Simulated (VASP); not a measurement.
Crystal: Ga2PN.

```xyz
8
Lattice="3.5601 0.0302 -0.0058 0.0302 3.5088 0.0066 -0.0161 0.0180 9.9650" Properties=species:S:1:pos:R:3 pbc="T T T"
Ga    3.4671    0.1463    3.0462
Ga    3.5296    3.3520    6.9890
Ga    1.7222    1.6663    4.8654
Ga    1.6636    1.7389    9.7938
P     3.4926    1.6669    8.5284
P     1.7106    0.0682    1.5994
N     3.5141    1.7790    3.9108
N     1.7886    0.2260    5.8549
```

The cell was built by a generator and needn't be a form met in nature.

```yaml
Program: VASP 6.6.1
Task: relaxation of cell and atoms
Functional: PBE
Potentials_or_basis: VASP PAW PBE potentials, release 64 (Ga_d, P, N)
Cutoff: 520 eV
k_mesh: 6 × 6 × 3
Occupations: gaussian, width 0.15 eV
Spin: no spin polarisation
```

At the start: pressure 6.4 GPa; volume 15.56 Å³/atom.

Problem. How do energy, volume and symmetry change on relaxing?

Solution. Over 34 steps the energy falls by 208.3 meV/atom and the volume is 15.86 Å³/atom (+1.9 %); space group P-4m2 (No. 115, to 0.05 Å).

The path:
```csv
step,energy change (eV),largest force (eV/Å),pressure (GPa),volume (Å³)
1,0.0000,5.4023,6.37,124.47
2,-1.1189,1.9507,-6.01,135.91
3,-1.2845,1.5758,-3.82,131.99
4,-1.5635,0.8073,0.56,126.21
5,-1.5672,0.7039,1.37,125.45
6,-1.6232,0.2984,0.08,126.71
7,-1.6250,0.3316,0.21,126.95
8,-1.6400,0.2312,-0.71,127.50
9,-1.6424,0.1923,-0.59,127.77
10,-1.6527,0.1565,0.09,126.86
11,-1.6537,0.1743,0.18,126.66
12,-1.6543,0.2044,0.36,126.28
13,-1.6601,0.0876,0.38,126.47
14,-1.6610,0.0951,0.38,126.53
15,-1.6615,0.1561,0.37,126.67
16,-1.6623,0.1089,-0.66,127.59
17,-1.6630,0.1179,-0.47,127.22
18,-1.6643,0.0899,-0.28,126.92
19,-1.6644,0.0705,-0.13,127.01
20,-1.6644,0.0654,-0.07,126.98
21,-1.6644,0.0683,-0.10,126.99
22,-1.6644,0.0639,-0.15,126.98
23,-1.6644,0.0679,-0.04,126.99
24,-1.6652,0.0467,-0.10,126.89
25,-1.6653,0.0753,0.10,126.84
26,-1.6653,0.0609,0.02,126.86
27,-1.6658,0.0330,0.05,126.84
28,-1.6658,0.0333,0.00,126.84
29,-1.6659,0.0441,0.01,126.82
30,-1.6659,0.0365,0.09,126.83
31,-1.6659,0.0396,0.08,126.83
32,-1.6659,0.0377,0.04,126.83
33,-1.6659,0.0373,0.03,126.83
34,-1.6660,0.0150,-0.04,126.89
```

Final structure:
```xyz
8
Lattice="3.5861 -0.0014 -0.0005 -0.0013 3.5868 0.0005 -0.0002 0.0001 9.8649" Properties=species:S:1:pos:R:3 pbc="T T T"
Ga    3.5278    3.5667    2.8888
Ga    3.5232    3.5644    6.9177
Ga    1.7302    1.7745    4.9031
Ga    1.7259    1.7800    9.8356
P     3.5195    1.7712    8.3807
P     1.7335    3.5715    1.4252
N     3.5250    1.7734    3.9243
N     1.7294    3.5674    5.8799
```

Cost: the PBE cell relaxation behind this (8 atoms in its input) took 12 min (wall time) on 4 MPI ranks of Intel Xeon Platinum 8259CL (Skylake/Cascade Lake). The command was `mpirun -np 4 vasp_std > vasp.out`. The host was shared with other jobs.

A closer look at the VASP input:

The output of the VASP run above holds a warning:

```
You have a (more or less) 'small supercell' and for smaller cells
it is recommended to use the reciprocal-space projection scheme!
The real-space optimization is not efficient for small cells and it
is also less accurate ...
Therefore, set LREAL=.FALSE. in the INCAR file.
```

LREAL = Auto evaluates the projectors on a real-space grid. That approximation is meant to save time in large cells, and LREAL = .FALSE. avoids its error.

So the calculation was run again with this line in the INCAR, and nothing else changed:

```
LREAL = .FALSE.
```

The warning no longer appears.

|  | first run | second run |
| --- | --- | --- |
| relaxed volume per atom (Å³) | 15.86 | 15.86 |
| relaxed length of the first cell vector (Å) | 3.586 | 3.586 |
| relaxed length of the second cell vector (Å) | 3.587 | 3.586 |
| relaxed length of the third cell vector (Å) | 9.865 | 9.866 |

Here the values hardly move, which could only be known by checking.

Both runs used VASP 6.6.1, the later one in a build with local bug fixes. The second took 14 min on one core of an Intel Xeon 6975P-C, on a shared host.
